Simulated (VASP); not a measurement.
Set up this calculation in VASP 6.6.1, as the native input.

```yaml
Task: relaxation of cell and atoms
Functional: LDA
Potentials_or_basis: VASP PAW LDA potentials, release 64 (P)
Cutoff: 600 eV
k_mesh: 12 × 12 × 1
Occupations: fermi-dirac, width 0.02 eV
Spin: no spin polarisation
Dipole_correction: yes
Further_INCAR_settings: ALGO = Normal; EDIFF = 1e-07; IBRION = 2; EDIFFG = -0.005; NSW = 80; ISIF = 3
```

The structure of P lies in POSCAR:

```
P
1.0
    3.2789996868      0.0000000000      0.0000000000
   -1.6394998434      2.8396970278      0.0000000000
    0.0000000000      0.0000000000     26.1518814016
P
2
Direct
    0.3333333333      0.6666666667      0.3237635899
    0.6666666667      0.3333333333      0.3712510602
```

The input as run:

INCAR

```
  PREC = Accurate
  ENCUT = 600
  EDIFF = 1E-7
  ISMEAR = -1
  SIGMA = 0.02
  LREAL = False
  LASPH = True
  NELM = 100
  ALGO = Normal
  ISIF = 3
  LWAVE = False
  LCHARG = False
  LDIPOL = True
  IDIPOL = 3
  DIPOL = 0.5 0.5 0.348
  GGA = CA
  IBRION = 2
  NSW = 80
  EDIFFG = -0.005
```

KPOINTS

```
regular mesh
0
Gamma
  12 12 1
```

Potentials or basis: VASP PAW LDA potentials, release 64 (P).

Run with:

```bash
$ cat potpaw_LDA.64/P/POTCAR > POTCAR
$ mpirun -np 1 vasp_std > vasp.out
```

It gave:

```json
{
  "Relaxed cell": "a = 3.213 Å, b = 3.213 Å, c = 26.112 Å, α = 90.00°, β = 90.00°, γ = 120.00°",
  "Space group after relaxing (to 0.1 Å)": "P-3m1 (No. 164)",
  "Energy gained by relaxing": "12.6 meV/atom",
  "Ionic steps": "5",
  "Band gap on the k mesh": "1.87 eV (least direct gap 2.15 eV)"
}
```

Caveat: the relaxation moved the vacuum too, so the length across it says nothing of the material.

Run time: 2.9 min on 1 thread of Intel(R) Xeon(R) 6975P-C (Granite Rapids), on a shared host, peak memory 0.33 GiB.

Checking the settings:

A setting needs another look in the VASP run above. ISIF = 3 relaxes the whole cell, including the vector across the vacuum. That length has no physical value to relax to, so the relaxed volume means nothing, and if the vacuum shrinks the periodic images begin to interact. Only the in-plane vectors should relax.

So the calculation was run again with this line in the INCAR, and nothing else changed:

```
LATTICE_CONSTRAINTS = .TRUE. .TRUE. .FALSE.
```

|  | first run | second run |
| --- | --- | --- |
| length of the vector across the vacuum (Å) | 26.112 | 26.152 |
| relaxed length of the first cell vector (Å) | 3.213 | 3.212 |
| relaxed length of the second cell vector (Å) | 3.213 | 3.212 |
| gap on the k mesh (eV) | 1.87 | 1.87 |

The first run's third vector and volume are artefacts of the relaxation. The in-plane vectors agree to 0.002 Å, so those stand.

Both runs used VASP 6.6.1, the later one in a build with local bug fixes that don't change this comparison. The second took 166 s on one core of an Intel Xeon 6975P-C, on a shared host.
